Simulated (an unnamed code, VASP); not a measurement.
# Cross-check of Al2W (Al-W-Al stack, (100) layers) between VASP and the unnamed code, part 2 of 2

Wanted: the spread between two codes on one cell, functional and k mesh. Of the first pair: The structure shown is the start of the unnamed-code relaxation below; VASP solves that cell, so the two are compared at the walk's first step.

VASP 6.6.1 and the unnamed code.

So far. Step 4 (Differences): The forces differ by 12 meV/Å r.m.s., which is 27.8 % of the r.m.s. force of 0.041 eV/Å (both taken over all components). Where the cell holds vacuum, a pressure given here is an average over it and none of the material. Step 5 (unnamed code: relaxation, PBEsol): This is the run of step 2 again, met here at its other cell.

## 6. VASP: single point, PBEsol, relaxed cell, pair 2

Level of this step: PBEsol; plane waves and PAW (Al, W) (VASP).

The same cell, functional, mesh and smearing now go to VASP, with its own data sets.

Input file INCAR:

```
SYSTEM = Al2W
PREC = Accurate
ENCUT = 520
EDIFF = 1E-06
NELM = 120
ISMEAR = 0
SIGMA = 0.1
LREAL = .FALSE.
ALGO = Normal
GGA = PS
NBANDS = 12
LASPH = .TRUE.
LORBIT = 11
LWAVE = .FALSE.
LCHARG = .FALSE.
ISIF = 2
LDIPOL = .TRUE.
IDIPOL = 3
DIPOL = 0.5 0.5 0.236
LVHAR = .TRUE.
GGA_COMPAT = .FALSE.
NELMDL = -8
KPAR = 2
```

Input file POSCAR:

```
Al2W
1.0
    2.6681097716      0.0000000000      0.0000000000
    0.0000000000      2.6681097716      0.0000000000
    0.0000000000      0.0000000000     31.7627007840
Al W
2 1
Direct
    0.0000000000      0.0000000000      0.1692785110
    0.0000000000      0.0000000000      0.3023863547
    0.5000000000      0.5000000000      0.2358324329
```

Input file KPOINTS:

```
Automatic mesh
0
Gamma
10 10 1
0 0 0
```

PAW data sets: Al and W (PBE family, release 64).

Run with:

```console
$ mpirun -np 2 vasp_std
```

Numbers of over 12 decimals in the logs are rounded to 6 here.

The program printed:

```text
[banner, memory and clock lines left out]
running    2 mpi-ranks, on    1 nodes
[...]
[... a notice as in an earlier step ...]

 LDA part: xc-table for (Slater+PW92), standard interpolation
 POSCAR, INCAR and KPOINTS ok, starting setup
[...]
entering main loop
       N       E                     dE             d eps       ncg     rms          rms(c)
DAV:   1     0.517236451261E+02    0.51724E+02   -0.37156E+03   504   0.683E+02
DAV:   2    -0.161589494028E+02   -0.67883E+02   -0.62522E+02   848   0.120E+02
DAV:   3    -0.215060839454E+02   -0.53471E+01   -0.52012E+01   732   0.363E+01
DAV:   4    -0.216236516349E+02   -0.11757E+00   -0.11672E+00   716   0.651E+00
[...]
DAV:  23    -0.205214028705E+02   -0.55155E-05   -0.15983E-07   436   0.952E-04    0.206E-04
DAV:  24    -0.205214044665E+02   -0.15961E-05   -0.31953E-08   412   0.495E-04    0.927E-05
DAV:  25    -0.205214051917E+02   -0.72517E-06   -0.54949E-09   356   0.289E-04
   1 F= -.20521405E+02 E0= -.20515727E+02  d E =-.113555E-01
```

From OUTCAR (step 6):

```text
  Total       -0.2472814     -0.2472814     -0.0684521      0.0000000      0.0000000      0.0000000
  in kB       -1.7521740     -1.7521740     -0.4850343      0.0000000      0.0000000      0.0000000
  external PRESSURE =      -1.3297941 kB  Pullay stress =       0.0000000 kB

 POSITION                                       TOTAL-FORCE (eV/Angst)
 -----------------------------------------------------------------------------------
      0.00000      0.00000      5.37674        -0.000000     -0.000000      0.014018
      0.00000      0.00000      9.60461         0.000000      0.000000     -0.014018
      1.33405      1.33405      7.49068        -0.000000     -0.000000      0.000000
 -----------------------------------------------------------------------------------
    total drift:                                0.000000      0.000000     -0.000002

  FREE ENERGIE OF THE ION-ELECTRON SYSTEM (eV)
  ---------------------------------------------------
  free  energy   TOTEN  =       -20.5214051917 eV

  energy  without entropy=      -20.5100496919  energy(sigma->0) =      -20.51572744

[... 1 part as in an earlier step ...]

[... 2 further parts left out ...]
[key lines of the parts left out:]
E-fermi :  -2.1191
```

The run ends at a pressure of -0.13 GPa, with forces up to 0.014 eV/Å.

## 7. Differences

What differs besides the data sets and the points named for the pairs above, as far as they apply: the data sets hold 20 valence electrons in the unnamed code (on its PAW soft_1 files) and 12 in VASP. Total energies have different zeros and are not compared.

The largest component of a force difference here is 14 meV/Å. Where the cell holds vacuum, a pressure given here is an average over it and none of the material.

## 8. The unnamed code: zone-centre phonons, PBEsol

Second derivatives magnify differences that forces hide, and they need a tight electronic threshold.

The cell is taken from a series of runs on this material, whose earlier steps may have relaxed, scaled, displaced or heated it; both programs get it as it stands.

Input file input.yaml:

```yaml
crystal:
  lattice:
    - [2.679210703, 0.0, 0.0]
    - [0.0, 2.679210703, 0.0]
    - [0.0, 0.0, 31.762700784]
  atoms:
    - { symbol: Al, position: [0.0, 0.0, 0.1700988322] }
    - { symbol: W, position: [0.5, 0.5, 0.2358324329] }
    - { symbol: Al, position: [0.0, 0.0, 0.3015660336] }
  periodic: [true, true, false]
kpoints:
  mp_grid: { grid: [6, 6, 1] }
hamiltonian:
  xc: pbesol
  pseudopotentials: { kind: paw, paw: { folder: soft_1 }, xc_functional: pbe }
scf:
  occupations: { method: methfessel_paxton, width: 0.2 }
output:
  eigenvalues: true
phonons:
  method: dfpt
  qmesh: [2, 2, 1]
  temperatures: { t_max: 1000, t_step: 50 }
  qpath:
    path: [[0.0, 0.0, 0.0], [0.0, 0.5, 0.0], [0.5, 0.5, 0.0], [0.0, 0.0, 0.0]]
    npoints: 10
```

Run with:

```console
$ dft run input.yaml --threads 4 --pin off --max-ram 12288MiB --backend cpu --events-out ev --progress --plain --runs-dir out
```

The program printed:

```text
[...]
largest difference from the sums on the solved wave vectors: F 7.18e-2 eV, S 1.23e-4 and C_V 5.14e-5 eV/K
  zero-point energy: 0.097619 eV/cell   skipped modes (ω ≤ 0): 63, of them read as no rigid motion or as one in doubt: 60 (6.493e-1 modes/cell left out, lowest -87.07 cm⁻¹)   left out of the sums: 7.27e-2 of the cell's modes: C_V's classical limit lies that fraction below 3 k_B per atom; for a crystal, a wire or a layer, F and S can be off by more, and a phonons.interpolated_qmesh denser along its periods is the remedy for the sampling
[key lines of the parts left out:]
SCF converged after 13 iterations
Free energy (F): -11305.142493 eV
Fermi energy:    -4.911992 eV
```

Run time: 42 s. Hardware: 4 threads of Arm Neoverse V1, shared host; peak memory 0.7 GiB.

## 9. VASP: zone-centre phonons, PBEsol

The same cell, functional, mesh and smearing now go to VASP, with its own data sets.

INCAR: that of step 6 with these lines changed.

```diff
@@ -2,7 +2,7 @@
 PREC = Accurate
-ENCUT = 520
-EDIFF = 1E-06
+ENCUT = 600
+EDIFF = 1E-08
 NELM = 120
-ISMEAR = 0
-SIGMA = 0.1
+ISMEAR = 1
+SIGMA = 0.2
 LREAL = .FALSE.
@@ -20,2 +20,3 @@
 LVHAR = .TRUE.
+IBRION = 8
 GGA_COMPAT = .FALSE.
```

Input file POSCAR:

```
Al2W
1.0
    2.6792107030      0.0000000000      0.0000000000
    0.0000000000      2.6792107030      0.0000000000
    0.0000000000      0.0000000000     31.7627007840
Al W
2 1
Direct
    0.0000000000      0.0000000000      0.1700988322
    0.0000000000      0.0000000000      0.3015660336
    0.5000000000      0.5000000000      0.2358324329
```

Input file KPOINTS:

```
Automatic mesh
0
Gamma
6 6 1
0 0 0
```

Run with:

```console
$ mpirun -np 2 vasp_std
```

The program printed:

```text
[... set-up lines as in an earlier step ...]
 entering main loop
       N       E                     dE             d eps       ncg     rms          rms(c)
DAV:   1     0.561812521710E+02    0.56181E+02   -0.40850E+03   240   0.771E+02
DAV:   2    -0.162598353730E+02   -0.72441E+02   -0.64714E+02   408   0.125E+02
DAV:   3    -0.215376045315E+02   -0.52778E+01   -0.50663E+01   316   0.361E+01
DAV:   4    -0.217022979312E+02   -0.16469E+00   -0.16436E+00   348   0.791E+00
[...]
DAV:  27    -0.205238701915E+02   -0.84101E-07   -0.45234E-10   196   0.128E-04    0.463E-05
DAV:  28    -0.205238702282E+02   -0.36709E-07   -0.16757E-10   188   0.851E-05    0.214E-05
DAV:  29    -0.205238702334E+02   -0.52039E-08    0.20732E-11   192   0.358E-05
   1 F= -.20523870E+02 E0= -.20519322E+02  d E =-.136458E-01
 Linear response reoptimize wavefunctions to high precision
DAV:   1    -0.205238702374E+02   -0.40268E-08    0.76086E-11   204   0.253E-05
DAV:   2    -0.205238702374E+02   -0.13188E-10    0.94545E-11   196   0.167E-05
 Linear response DOF=           4
 Linear response progress:
[...]
RMM:   9    -0.109687279403E+00    0.22748E-06   -0.19206E-09   676   0.150E-04    0.218E-05
RMM:  10    -0.109687344024E+00   -0.64621E-07    0.12284E-09   675   0.881E-05    0.411E-06
RMM:  11    -0.109687346275E+00   -0.22511E-08   -0.18787E-09   726   0.680E-05    0.206E-06
 first order change of Fermi-energy  -0.34784E-02
 force on displaced ion       3 direction 1 :  -2.902   0.000   0.000
 Linear response progress:
  Degree of freedom:   4/  4
       N       E                     dE             d eps       ncg     rms          rms(c)
RMM:   1    -0.199846133882E+00   -0.19985E+00   -0.68018E-02   563   0.246E+00
RMM:   2    -0.214193183111E+00   -0.14347E-01   -0.68210E-03   410   0.489E-01    0.726E-01
RMM:   3    -0.911697403114E+00   -0.69750E+00   -0.32814E-01   530   0.188E+00    0.276E+00
RMM:   4    -0.163044436244E+00    0.74865E+00   -0.20941E-01   484   0.154E+00    0.729E-02
[...]
RMM:  19    -0.162967316427E+00    0.34996E-06   -0.51267E-08   450   0.119E-04    0.786E-06
RMM:  20    -0.162967284369E+00    0.32058E-07    0.17511E-08   465   0.956E-05    0.352E-06
RMM:  21    -0.162967278369E+00    0.60004E-08   -0.22125E-08   444   0.929E-05    0.230E-06
 first order change of Fermi-energy   0.16541E+00
 force on displaced ion       3 direction 3 :  -0.000  -0.000 -15.631
 Linear response finished
```

From OUTCAR (step 9):

```text
  Total       -0.9252906     -0.9252906      0.3101697      0.0000000      0.0000000      0.0000000
  in kB       -6.5021586     -6.5021586      2.1796099      0.0000000      0.0000000      0.0000000
  external PRESSURE =      -3.6082357 kB  Pullay stress =       0.0000000 kB

 POSITION                                       TOTAL-FORCE (eV/Angst)
 -----------------------------------------------------------------------------------
      0.00000      0.00000      5.40280         0.000000      0.000000     -0.075112
      0.00000      0.00000      9.57855         0.000000      0.000000      0.075112
      1.33961      1.33961      7.49068         0.000000     -0.000000      0.000000
 -----------------------------------------------------------------------------------
    total drift:                               -0.000000     -0.000000     -0.000001

[... 2 further parts left out ...]
```

Energies printed during the response cycles are not total energies of the cell.

## 10. Side by side

What differs besides the data sets and the points named for the pairs above, as far as they apply: VASP's run holds the zone centre alone; the data sets hold 20 valence electrons in the unnamed code (on its PAW soft_1 files) and 12 in VASP; the cutoff is 420 eV in the unnamed code and 600 eV in VASP. Total energies have different zeros and are not compared.

Both answers:

```
                              quantity  unnamed   VASP  difference
frequency 1 of the sorted lists (cm⁻¹)     0.0  -109.8      +109.8
```

That frequency is where the two lists differ most. Here are all the zone-centre modes by rising frequency (cm⁻¹; imaginary ones negative). Three are rigid translations and should lie at zero:

```
program                                                       modes
 unnamed    0.0, 0.0, 0.0, 128.2, 128.2, 137.4, 137.4, 171.0, 225.9
   VASP  -109.8, 0.0, 0.0, 128.9, 128.9, 137.5, 137.5, 171.8, 191.1
```

Not compared: the zone-centre modes one by one (VASP has an acoustic mode far from zero). Where the cell holds vacuum, a pressure given here is an average over it and none of the material.

## 11. What the set-up changes

Further runs change the set-up of one program: the unnamed code's method, potentials or start, or VASP's data sets, cutoff or form of LDA. The table gives that difference for each run.

```
                                                       run  frequency 1 of the sorted lists (cm⁻¹)
                                                  as above                                     110
VASP with the data sets Al and W_sv and a cutoff of 500 eV                                     321
```

## 12. What came out

```yaml
r_m_s_force_difference_single_point_pbesol_start_cell_pair_1: 12 meV/Å
r_m_s_force_difference_single_point_pbesol_relaxed_cell_pair_2: 6.6 meV/Å
difference_in_frequency_1_of_the_sorted_lists_zone_centre_phonons_pbesol: 110 cm⁻¹
```

In words: The r.m.s. force difference is 12 meV/Å (single point, PBEsol, start cell, pair 1), at about the 12 meV/Å picked in this series as the mark of a large difference. The data sets hold unlike numbers of valence electrons (20 in the unnamed code and 12 in VASP), so part of the differences may come from the potentials. Zone-centre phonons, PBEsol, VASP with the data sets Al and W_sv and a cutoff of 500 eV: the difference in frequency 1 of the sorted lists goes from 110 to 321 cm⁻¹. 2 further pairs of this series are not shown here. Such differences can come from data sets, numerical settings and the points named under the comparisons, not from the functional's error against experiment.

## Correction: the dipole correction in a response run

The input of VASP's phonon run in step 9 combines linear response (IBRION = 8) with the dipole correction (LDIPOL). VASP doesn't warn of that, but in this version the combination can spoil the modes that move atoms along the normal. The modes show it: a free slab can be moved in any direction at no cost, so three of them must be zero, yet only two lie within 10 cm⁻¹ of zero.

The rerun leaves the dipole correction out. Changes to INCAR:

```diff
-LDIPOL = .TRUE.
-IDIPOL = 3
-DIPOL = 0.5 0.5 0.236
-LVHAR = .TRUE.
-KPAR = 2
+KPAR = 4
```

KPAR shares the k points among the ranks. The runs of the test:

| run | LDIPOL |
| --- | --- |
| first run | on |
| rerun | off |
| finite displacements | on |

The modes in cm⁻¹, with imaginary ones negative and each column sorted, so that a row need not be the same vibration throughout:

| no. | first run | rerun | finite displacements | unnamed code, unchanged |
| --- | --- | --- | --- | --- |
| 1 | -109.8 | 0.0 | 0.0 | 0.0 |
| 2 | 0.0 | 0.0 | 0.0 | 0.0 |
| 3 | 0.0 | 0.0 | 0.0 | 0.0 |
| 4 | 128.9 | 128.9 | 128.7 | 128.2 |
| 5 | 128.9 | 128.9 | 128.7 | 128.2 |
| 6 | 137.5 | 137.5 | 137.4 | 137.4 |
| 7 | 137.5 | 137.5 | 137.4 | 137.4 |
| 8 | 171.8 | 171.8 | 171.9 | 171.0 |
| 9 | 191.1 | 227.6 | 227.4 | 225.9 |

Finite displacements (IBRION = 6) are an independent check, and do work with the dipole correction. Row by row, the rerun and that check differ by at most 0.3 cm⁻¹. Differences are taken before rounding. The first run was on 2 MPI ranks of Intel Xeon Platinum 8259CL at 2.50GHz (Skylake/Cascade Lake), shared host. The new runs used another build of VASP 6.6.1, on 4 MPI ranks of AMD EPYC (Zen 4) in a virtual machine, shared host.

The same test was made on these other runs of the study (modes are numbered from the lowest):

| run | quantity | first | rerun |
| --- | --- | --- | --- |
| PBEsol phonon run, Al + W_sv | mode 1 (cm⁻¹) | -321.4 | -0.1 |
|  | mode 9 (cm⁻¹) | 341.3 | 226.9 |

The run with the data sets Al and W_sv had the dipole correction on too, so the difference in frequency given for it above doesn't measure what the data sets change. Row by row, its rerun and the unnamed code differ by at most 1.0 cm⁻¹.

Row by row, the first run and the rerun differ most at no. 1 (-109.8 against 0.0 cm⁻¹) and no. 9 (191.1 against 227.6 cm⁻¹). Row by row, the rerun and the unnamed code differ by at most 1.8 cm⁻¹. The new values replace the first ones. Whatever else rests on the first run is still printed as it gave it, and may be off too.

[Lines on the potential files, build, host, timing and source positions are cut from VASP's logs without a mark.]

[Logs are printed without paths, hosts, clocks, repeated set-up lines and the standing remarks that a program may print on its own settings, such as how far it seeks lower states.]

[Hosts, paths, dates, database ids (printed as entryN), source tags and the programs' standing remarks are cut or masked in the printed files.]

[VASP runs that did not converge can be left out without a line of their own.]
